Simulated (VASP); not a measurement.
# GW on CaZn2As2, part 3 of 4

Aim: the quasiparticle gap of CaZn2As2, and what it costs to get it. The cell has space group P-3m1. The start is a cell from a database of measured crystal structures.

VASP 6.6.1, plane waves and PAW; the level of theory is named at each step.

So far, gap on the k-mesh (eV): step 4 (empty bands, PAW datasets [As_GW, Zn_GW, Ca_sv_GW], pseudo …) 0.218.

### 5. G0W0, pseudo set GW light

This step: G0W0 on LDA; plane waves and PAW (As_GW, Zn_GW, Ca_sv_GW) (VASP 6.6.1).

G0W0 keeps orbitals and screening fixed and shifts each of the lowest NBANDSGW levels once.

The input, INCAR:

```
SYSTEM = CaZn2As2
PREC = Accurate
ENCUT = 350
ISMEAR = 0
SIGMA = 0.01
LREAL = .FALSE.
GGA = CA
NBANDS = 584
ALGO = EVGW0
NELMGW = 1
ENCUTGW = 180
NOMEGA = 48
PRECFOCK = Fast
NBANDSGW = 32
LWAVE = .FALSE.
LCHARG = .FALSE.
```

The input, POSCAR:

```
CaZn2As2
1.0
    4.1620000000      0.0000000000      0.0000000000
   -2.0810000000      3.6043977306      0.0000000000
    0.0000000000      0.0000000000      7.0100000000
As Zn Ca
2 2 1
Direct
    0.3333333333      0.6666666667      0.2605814796
    0.6666666667      0.3333333333      0.7394185204
    0.3333333333      0.6666666667      0.6313316790
    0.6666666667      0.3333333333      0.3686683210
    0.0000000000      0.0000000000      0.0000000000
```

The input, KPOINTS:

```
Automatic mesh
0
Gamma
3 3 2
0 0 0
```

Potentials, in the order of the species: As_GW, Zn_GW and Ca_sv_GW (LDA family, release 64).

Started as:

```console
$ mpirun -np 8 vasp_std
```

Output:

```text
[banner, memory and clock lines left out]
running    8 mpi-ranks, on    1 nodes
 distrk:  each k-point on    8 cores,    1 groups
 distr:  one band on    1 cores,    8 groups

 POSCAR found type information on POSCAR AsZnCa
 POSCAR found :  3 types and       5 ions
 [... a notice as in an earlier step ...]

|                                                                             |
|           W    W    AA    RRRRR   N    N  II  N    N   GGGG   !!!           |
|           W    W   A  A   R    R  NN   N  II  NN   N  G    G  !!!           |
|           W    W  A    A  R    R  N N  N  II  N N  N  G       !!!           |
|           W WW W  AAAAAA  RRRRR   N  N N  II  N  N N  G  GGG   !            |
|           WW  WW  A    A  R   R   N   NN  II  N   NN  G    G                |
|           W    W  A    A  R    R  N    N  II  N    N   GGGG   !!!           |
|                                                                             |
|     The default for ENCUTGWSOFT is different in this version of VASP.       |
|     please manually set ENCUTGWSOFT =180 in the INCAR file.                 |
|                                                                             |

 LDA part: xc-table for (Slater(with rela. corr.)+CA(PZ))
 , standard interpolation
 found WAVECAR, reading the header
 POSCAR, INCAR and KPOINTS ok, starting setup
 FFT: planning ... GRIDC
 FFT: planning ... GRID_SOFT
 FFT: planning ... GRID
 reading WAVECAR
 the WAVECAR file was read successfully
 initial charge from wavefunction
 available memory per node:    132.32 GB, setting MAXMEM to    135499

 The Fermi energy was updated, please check that it is located mid-gap
 values below the HOMO (VB) or above the LUMO (CB) will cause erroneous energies
 E-fermi :   5.1882

 calculate exact exchange contribution
 the WAVEDER file was read successfully
|                                                                             |
|           W    W    AA    RRRRR   N    N  II  N    N   GGGG   !!!           |
|           W    W   A  A   R    R  NN   N  II  NN   N  G    G  !!!           |
|           W    W  A    A  R    R  N N  N  II  N N  N  G       !!!           |
|           W WW W  AAAAAA  RRRRR   N  N N  II  N  N N  G  GGG   !            |
|           WW  WW  A    A  R   R   N   NN  II  N   NN  G    G                |
|           W    W  A    A  R    R  N    N  II  N    N   GGGG   !!!           |
|                                                                             |
|     Automatic setting of frequency mesh for GW failed. Frequency mesh       |
|     properly not suitable for determining QP energies. Consider             |
|     increasing number of kpoints.                                           |
|                                                                             |

energies w=
    0.000    0.000    0.614    0.000    1.225    0.000    1.831    0.000
    2.430    0.000    3.020    0.000    3.601    0.000    4.170    0.000
    4.730    0.000    5.278    0.000    5.817    0.000    6.347    0.000
    6.870    0.000    7.387    0.000    7.899    0.000    8.408    0.000
    8.917    0.000    9.428    0.000    9.942    0.000   10.463    0.000
   10.993    0.000   11.535    0.000   12.093    0.000   12.669    0.000
   13.270    0.000   13.898    0.000   14.560    0.000   15.263    0.000
   16.014    0.000   16.824    0.000   17.703    0.000   18.665    0.000
   19.730    0.000   20.920    0.000   22.263    0.000   23.798    0.000
   25.577    0.000   27.669    0.000   30.171    0.000   33.226    0.000
   37.046    0.000   41.961    0.000   48.523    0.000   57.716    0.000
   71.495    0.000   94.359    0.000  139.510    0.000  269.621    0.000
 responsefunction array rank=     592
 LDA part: xc-table for (Slater(with rela. corr.)+CA(PZ))
 , standard interpolation

 min. memory requirement per mpi rank    417.0 MB, per node   3336.4 MB

 allocating   6 responsefunctions rank=   592
 shmem allocating  48 responsefunctions rank=   592
 response function shared by NCSHMEM nodes    1
 Doing            6  frequencies on each core in blocks of           48
NQ=   1    0.0000    0.0000    0.0000,
|.........|.........|.........|.........|.........|.........|.........|.........
 performed        669000 updates of chi_q(r,r)
 total number of BLAS operations       1758.16 Gflops
NQ=   2    0.3333    0.0000    0.0000,
|.........|.........|.........|.........|.........|.........|.........|.........
 performed       1786000 updates of chi_q(r,r)
 total number of BLAS operations       4787.36 Gflops
NQ=   3    0.3333    0.3333    0.0000,
|.........|.........|.........|.........|.........|.........|.........|.........
 performed       2604000 updates of chi_q(r,r)
 total number of BLAS operations       6960.80 Gflops
NQ=   4    0.0000    0.0000    0.5000,
|.........|.........|.........|.........|.........|.........|.........|.........
 performed       3273000 updates of chi_q(r,r)
 total number of BLAS operations       8837.49 Gflops
NQ=   5    0.3333    0.0000    0.5000,
|.........|.........|.........|.........|.........|.........|.........|.........
 performed       4390000 updates of chi_q(r,r)
 total number of BLAS operations      11908.47 Gflops
NQ=   6    0.3333    0.3333    0.5000,
|.........|.........|.........|.........|.........|.........|.........|.........
 performed       5208000 updates of chi_q(r,r)
 total number of BLAS operations      13992.29 Gflops
 resolving degeneracies of screened two electron integrals

 calculate QP shifts <psi_nk| G(iteration)W_0 |psi_nk>: iteration 1
 entering main loop
```

Wall time 2.6 min (8 MPI ranks of Intel Xeon Platinum 8559C (Emerald Rapids), shared host); peak memory 4 GiB; 20 min of CPU time.

Parts of OUTCAR (step 5):

```text
   k-points           NKPTS =      6   k-points in BZ     NKDIM =     18   number of bands    NBANDS=    584

   NELECT =      44.0000    total number of electrons

 E-fermi :   5.1882

 QP shifts <psi_nk| G(iteration)W_0 |psi_nk>: iteration 1
 for sc-GW calculations column KS-energies equals QP-energies in previous step
 and V_xc(KS)=  KS-energies - (<T + V_ion + V_H > + <T+V_H+V_ion>^1  + <V_x>^1)
 k-point   1 :       0.0000    0.0000    0.0000
  band No.  KS-energies  QP-energies   sigma(KS)   V_xc(KS)     V^pw_x(r,r')   Z            occupation Imag(sigma)
    ...
     19       3.6761       3.3494     -12.4690     -12.0351     -14.2067       0.7529       2.0000       0.1965
     20       5.0108       4.7072     -12.6633     -12.2661     -13.7827       0.7645       2.0000       0.1424
     21       5.0791       4.7274     -12.9269     -12.4662     -14.2960       0.7634       2.0000       0.1569
     22       5.0791       4.7274     -12.9269     -12.4662     -14.2960       0.7634       2.0000       0.1569
     23       5.2973       5.8478     -10.4755     -11.1891      -6.3875       0.7715       0.0000      -0.1669
     24       5.8379       6.4203     -10.0065     -10.7591      -5.8454       0.7739       0.0000      -0.1782
     25       7.0045       7.8242     -10.4100     -11.4909      -5.6498       0.7583       0.0000      -0.2435
     26       7.5299       8.4707     -11.1797     -12.4276      -6.4286       0.7539       0.0000      -0.2361
    ...

 k-point   2 :       0.3333    0.0000    0.0000
  band No.  KS-energies  QP-energies   sigma(KS)   V_xc(KS)     V^pw_x(r,r')   Z            occupation Imag(sigma)
    ...
     19       1.5840       1.1652     -11.6009     -11.0408     -13.7222       0.7477       2.0000       0.2768
     20       2.8164       2.3941     -11.8956     -11.3338     -13.7441       0.7516       2.0000       0.2229
     21       3.5271       3.2747     -11.7772     -11.4431     -13.0421       0.7555       2.0000       0.1686
     22       3.8270       3.5426     -12.4188     -12.0421     -13.9233       0.7547       2.0000       0.1801
     23       5.8861       6.3443     -10.1510     -10.7452      -6.0943       0.7710       0.0000      -0.1897
     24       7.2647       7.8506     -10.3855     -11.1517      -5.9699       0.7646       0.0000      -0.2192
     25       8.0200       8.6850     -11.0131     -11.8930      -6.3612       0.7558       0.0000      -0.2404
     26       8.5198       9.2926     -10.6099     -11.6356      -5.6335       0.7535       0.0000      -0.2927
    ...

[... 7 parts as in an earlier step ...]

[... 6 further parts left out ...]
```

This step gave:

```yaml
quasiparticle_gap_on_the_mesh: 1.120 eV
smallest_direct_quasiparticle_gap_on_the_mesh: 1.120 eV
gap_of_the_starting_orbitals_on_the_mesh: 0.2182 eV
```

GW takes the gap from 0.218 to 1.120 eV. Spin-orbit coupling is left out. The value holds for 584 bands, ENCUTGW = 180 eV and this mesh, and isn't shown to be converged in them. VASP warns that the automatic setting of its frequency mesh failed and advises more k points, so the value is in doubt.

### 6. Another starting point

This step: LDA; plane waves and PAW (As_sv_GW, Zn_sv_GW, Ca_sv_GW) (VASP 6.6.1).

To see what the semicore shells do, the chain is made again with data sets that hold them, at their higher cutoff. A small SIGMA keeps every occupation at zero or full.

The input, INCAR:

```
SYSTEM = CaZn2As2
PREC = Accurate
ENCUT = 440
EDIFF = 1E-08
NELM = 100
ISMEAR = 0
SIGMA = 0.01
LREAL = .FALSE.
ALGO = Normal
GGA = CA
NBANDS = 59
LORBIT = 11
LWAVE = .TRUE.
LCHARG = .FALSE.
KPAR = 2
```

POSCAR is that of step 5.

KPOINTS is that of step 5.

Potentials, in the order of the species: As_sv_GW, Zn_sv_GW and Ca_sv_GW (LDA family, release 64).

Started as:

```console
$ mpirun -np 8 vasp_std
```

Output:

```text
[banner, memory and clock lines left out]
running    8 mpi-ranks, on    1 nodes
 distrk:  each k-point on    4 cores,    2 groups
 distr:  one band on    1 cores,    4 groups

 POSCAR found type information on POSCAR AsZnCa
 POSCAR found :  3 types and       5 ions
 [... a notice as in an earlier step ...]

 LDA part: xc-table for (Slater(with rela. corr.)+CA(PZ))
 , standard interpolation
|                                                                             |
|           W    W    AA    RRRRR   N    N  II  N    N   GGGG   !!!           |
|           W    W   A  A   R    R  NN   N  II  NN   N  G    G  !!!           |
|           W    W  A    A  R    R  N N  N  II  N N  N  G       !!!           |
|           W WW W  AAAAAA  RRRRR   N  N N  II  N  N N  G  GGG   !            |
|           WW  WW  A    A  R   R   N   NN  II  N   NN  G    G                |
|           W    W  A    A  R    R  N    N  II  N    N   GGGG   !!!           |
|                                                                             |
|     The number of bands has been changed from the values supplied in [...]  |
|     The orbitals not found in the WAVECAR file will be initialized with     |
|     random numbers, which is usually adequate. For correlated               |
|     calculations, however, you should redo the groundstate calculation.     |
|     I found NBANDS = 59. Now, NBANDS = 60.                                  |
|                                                                             |

 POSCAR, INCAR and KPOINTS ok, starting setup
 FFT: planning ... GRIDC
 FFT: planning ... GRID_SOFT
 FFT: planning ... GRID
 WAVECAR not read
 entering main loop
       N       E                     dE             d eps       ncg     rms          rms(c)
DAV:   1     0.216992684829E+04    0.21699E+04   -0.46473E+04  1244   0.149E+04
DAV:   2     0.604683258884E+03   -0.15652E+04   -0.15000E+04  1300   0.317E+03
DAV:   3     0.561733782220E+02   -0.54851E+03   -0.52374E+03  1416   0.924E+02
[... 12 lines left out ...]
DAV:  16    -0.243485790286E+02   -0.28630E-05   -0.34091E-05  1384   0.107E-01    0.119E-03
DAV:  17    -0.243485803367E+02   -0.13080E-05   -0.13206E-05  1376   0.474E-02    0.439E-04
DAV:  18    -0.243485808038E+02   -0.46711E-06   -0.47976E-06  1064   0.301E-02    0.333E-04
DAV:  19    -0.243485809894E+02   -0.18561E-06   -0.18878E-06  1000   0.185E-02    0.861E-05
DAV:  20    -0.243485810652E+02   -0.75768E-07   -0.75790E-07   896   0.100E-02    0.328E-05
DAV:  21    -0.243485810949E+02   -0.29740E-07   -0.29913E-07   784   0.714E-03    0.410E-05
DAV:  22    -0.243485811068E+02   -0.11900E-07   -0.12423E-07   720   0.474E-03    0.250E-05
DAV:  23    -0.243485811120E+02   -0.52351E-08   -0.52318E-08   720   0.348E-03
   1 F= -.24348581E+02 E0= -.24348581E+02  d E =-.864737E-12
 writing wavefunctions
```

It took 12 s on 8 MPI ranks; peak memory 1.2 GiB.

From OUTCAR (step 6):

```text
   k-points           NKPTS =      6   k-points in BZ     NKDIM =      6   number of bands    NBANDS=     60

   ENCUT  =  440.0 eV  32.34 Ry    5.69 a.u.   7.12  7.12 11.99*2*pi/ulx,y,z

   NELECT =      96.0000    total number of electrons

 E-fermi :   4.9814

 k-point     1 :       0.0000    0.0000    0.0000
  band No.  band energies     occupation
    ...
     44       3.5361      2.00000
     45       3.5361      2.00000
     46       4.8678      2.00000
     47       4.9362      2.00000
     48       4.9362      2.00000
     49       5.1514      0.00000
     50       5.6924      0.00000
     51       6.8685      0.00000
     52       7.3934      0.00000
     53       7.3934      0.00000
    ...

  Total       -3.3313818     -3.3313818     -4.0464689      0.0000000      0.0000000      0.0000000
  in kB      -50.7553917    -50.7553917    -61.6501293      0.0000000      0.0000000      0.0000000
  external PRESSURE =     -54.3869709 kB  Pullay stress =       0.0000000 kB

 POSITION                                       TOTAL-FORCE (eV/Angst)
 -----------------------------------------------------------------------------------
     -0.00000      2.40293      1.82668        -0.000000      0.000000     -0.167864
      2.08100      1.20147      5.18332         0.000000     -0.000000      0.167864
     -0.00000      2.40293      4.42564        -0.000000     -0.000000     -0.036589
      2.08100      1.20147      2.58436         0.000000      0.000000      0.036589
      0.00000      0.00000      0.00000        -0.000000      0.000000      0.000000
 -----------------------------------------------------------------------------------
    total drift:                                0.000000     -0.000000      0.000000

  FREE ENERGIE OF THE ION-ELECTRON SYSTEM (eV)
  ---------------------------------------------------
  free  energy   TOTEN  =       -24.3485811120 eV

  energy  without entropy=      -24.3485811120  energy(sigma->0) =      -24.34858111

[... 4 parts as in an earlier step ...]

[... 11 further parts left out ...]
```

Numbers from this step:

```
free energy (TOTEN)            : -24.35 eV
Fermi energy                   : 4.981 eV
pressure                       : -5.439 GPa
gap on the k-mesh              : 0.2152 eV
least direct gap on the k-mesh : 0.2152 eV
```

The run ends at a pressure of -5.44 GPa, with forces up to 0.17 eV/Å.

### 7. Empty bands, pseudo set GW sv

The empty bands are made again, for the run that follows.

The input, INCAR:

```
SYSTEM = CaZn2As2
PREC = Accurate
ENCUT = 440
ISMEAR = 0
SIGMA = 0.01
LREAL = .FALSE.
GGA = CA
NBANDS = 584
ALGO = Exact
NELM = 1
LWAVE = .TRUE.
LCHARG = .FALSE.
LOPTICS = .TRUE.
NEDOS = 1000
CSHIFT = 0.1
```

POSCAR is that of step 6.

KPOINTS is that of step 6.

Started as:

```console
$ mpirun -np 8 vasp_std
```

Output:

```text
[banner, memory and clock lines left out]
running    8 mpi-ranks, on    1 nodes
[...]
[... a notice as in an earlier step ...]

 LDA part: xc-table for (Slater(with rela. corr.)+CA(PZ))
 , standard interpolation
 found WAVECAR, reading the header
  number of bands has changed, file:    60 present:   584
  trying to continue reading WAVECAR, but it might fail
 POSCAR, INCAR and KPOINTS ok, starting setup
[...]
reading WAVECAR
 random initialization beyond band           60
 the WAVECAR file was read successfully
 initial charge from wavefunction
 entering main loop
       N       E                     dE             d eps       ncg     rms          rms(c)
DIA:   1    -0.243485811176E+02   -0.24349E+02    0.00000E+00     0   0.000E+00
   1 F= -.24348581E+02 E0= -.24348581E+02  d E =-.226135E-48
 writing wavefunctions
 optical routines
 imaginary and real dielectric function
 recalculating local potential from charge density
 direction            1
 direction            2
 direction            3
```

Elapsed: 35 s, on 8 MPI ranks; peak memory 2.1 GiB.

From OUTCAR (step 7):

```text
  Total       -3.3379299     -3.3379299     -4.0529926      0.0000000      0.0000000      0.0000000
  in kB      -50.8551565    -50.8551565    -61.7495203      0.0000000      0.0000000      0.0000000
  external PRESSURE =     -54.4866111 kB  Pullay stress =       0.0000000 kB

 POSITION                                       TOTAL-FORCE (eV/Angst)
 -----------------------------------------------------------------------------------
     -0.00000      2.40293      1.82668        -0.000000     -0.000000     -0.167393
      2.08100      1.20147      5.18332        -0.000000      0.000000      0.167393
     -0.00000      2.40293      4.42564         0.000000     -0.000000     -0.036502
      2.08100      1.20147      2.58436         0.000000      0.000000      0.036502
      0.00000      0.00000      0.00000        -0.000000      0.000000      0.000000
 -----------------------------------------------------------------------------------
    total drift:                                0.000000     -0.000000      0.000000

  FREE ENERGIE OF THE ION-ELECTRON SYSTEM (eV)
  ---------------------------------------------------
  free  energy   TOTEN  =       -24.3485811176 eV

  energy  without entropy=      -24.3485811176  energy(sigma->0) =      -24.34858112

[... 2 parts as in an earlier step ...]

[... 1 further part left out ...]
[key lines of the parts left out:]
E-fermi :   5.0495
```

### A fault in the set-up: too few frequencies

The log of the run of step 5 flags a fault:

```text
 -----------------------------------------------------------------------------
|                                                                             |
|           W    W    AA    RRRRR   N    N  II  N    N   GGGG   !!!           |
|           W    W   A  A   R    R  NN   N  II  NN   N  G    G  !!!           |
|           W    W  A    A  R    R  N N  N  II  N N  N  G       !!!           |
|           W WW W  AAAAAA  RRRRR   N  N N  II  N  N N  G  GGG   !            |
|           WW  WW  A    A  R   R   N   NN  II  N   NN  G    G                |
|           W    W  A    A  R    R  N    N  II  N    N   GGGG   !!!           |
|                                                                             |
|     Automatic setting of frequency mesh for GW failed. Frequency mesh       |
|     properly not suitable for determining QP energies. Consider             |
|     increasing number of kpoints.                                           |
|                                                                             |
 -----------------------------------------------------------------------------
```

NOMEGA = 48 has to cover frequencies up to 270 eV, and near 10 eV its points are 0.52 eV apart. Its first step, 0.61 eV, is too large beside a starting gap of 0.22 eV. The warning suggests more k points, but the grid itself can be refined on the same mesh. A coarse grid also brings a wide broadening, because the default CSHIFT goes as OMEGAMAX/NOMEGA, and that shifts the quasiparticle levels.

The cure is more frequencies, with the end of the grid's dense part (OMEGAMAX) set by hand. CSHIFT is fixed as well, or the broadening would change with every grid. After a fresh ground state and empty bands, the GW step runs with these changes:

```diff
-NOMEGA = 48
+NOMEGA = 384
+MAXMEM = 1400
+OMEGAMAX = 30
+CSHIFT = 0.2
```

MAXMEM only caps each rank's memory. Started by `mpirun -np 8 vasp_std`, it gives these band edges in OUTCAR:

```text
 k-point   1 :       0.0000    0.0000    0.0000
  band No.  KS-energies  QP-energies   sigma(KS)   V_xc(KS)     V^pw_x(r,r')   Z            occupation Imag(sigma)
    ...
     22       5.0791       4.7748     -12.8712     -12.4662     -14.2960       0.7513       2.0000       0.0194
     23       5.2973       5.7831     -10.5484     -11.1891      -6.3875       0.7582       0.0000      -0.0493
```

All runs of the test:

| run | NOMEGA | OMEGAMAX (eV) | CSHIFT (eV) | spacing near 10 eV (eV) | grid warning | gap (eV) | wall time |
| --- | --- | --- | --- | --- | --- | --- | --- |
| first run | 48 | default | default | 0.52 | yes | 1.120 | 2.6 min |
| the same again | 48 | default | default | 0.52 | yes | 1.120 | 2.3 min |
| test | 192 | 30 | 0.4 | 0.12 | yes | 1.033 | 3 min |
| test | 192 | 30 | 0.2 | 0.12 | yes | 1.012 | 3.2 min |
| rerun | 384 | 30 | 0.2 | 0.08 | no | 1.008 | 5.9 min |

Doubling the grid from 192 to 384 points moves the gap by 3 meV, and the warning is gone. Halving the broadening from 0.4 to 0.2 eV moves it by 21 meV. The rerun is thus converged in the frequency integration to about 0.02 eV. Differences are taken before rounding. The first run was on 8 MPI ranks of Intel Xeon Platinum 8559C (Emerald Rapids), shared host. The new runs used another build of VASP 6.6.1, on 8 MPI ranks of AMD EPYC (Zen 3) in a virtual machine, shared host.

The quasiparticle gap on this mesh is 1.01 eV, not 1.12 eV: the first grid put it 0.11 eV (11 %) too high. The GW correction to the starting gap is +0.79 eV in place of +0.90 eV. Any other number above that rests on the quasiparticle levels is still that of the coarse grid. Convergence in the bands, the response cutoff and the k mesh is a separate matter, which this test doesn't settle.

(Part 3 of 4 ends here.)

[Lines on the potential files, build, host, timing and source positions are cut from VASP's logs without a mark.]

[Logs are printed without paths, hosts, clocks, repeated set-up lines and the standing remarks that a program may print on its own settings, such as how far it seeks lower states.]

[Hosts, paths, dates, database ids (printed as entryN), source tags and the programs' standing remarks are cut or masked in the printed files.]

[Pressures printed for these runs are not shown converged in the cutoff: they can be off by several GPa and have the wrong sign.]

[In band tables of VASP the shares of atoms and orbitals are scaled to a sum of 1 inside the atoms' spheres.]
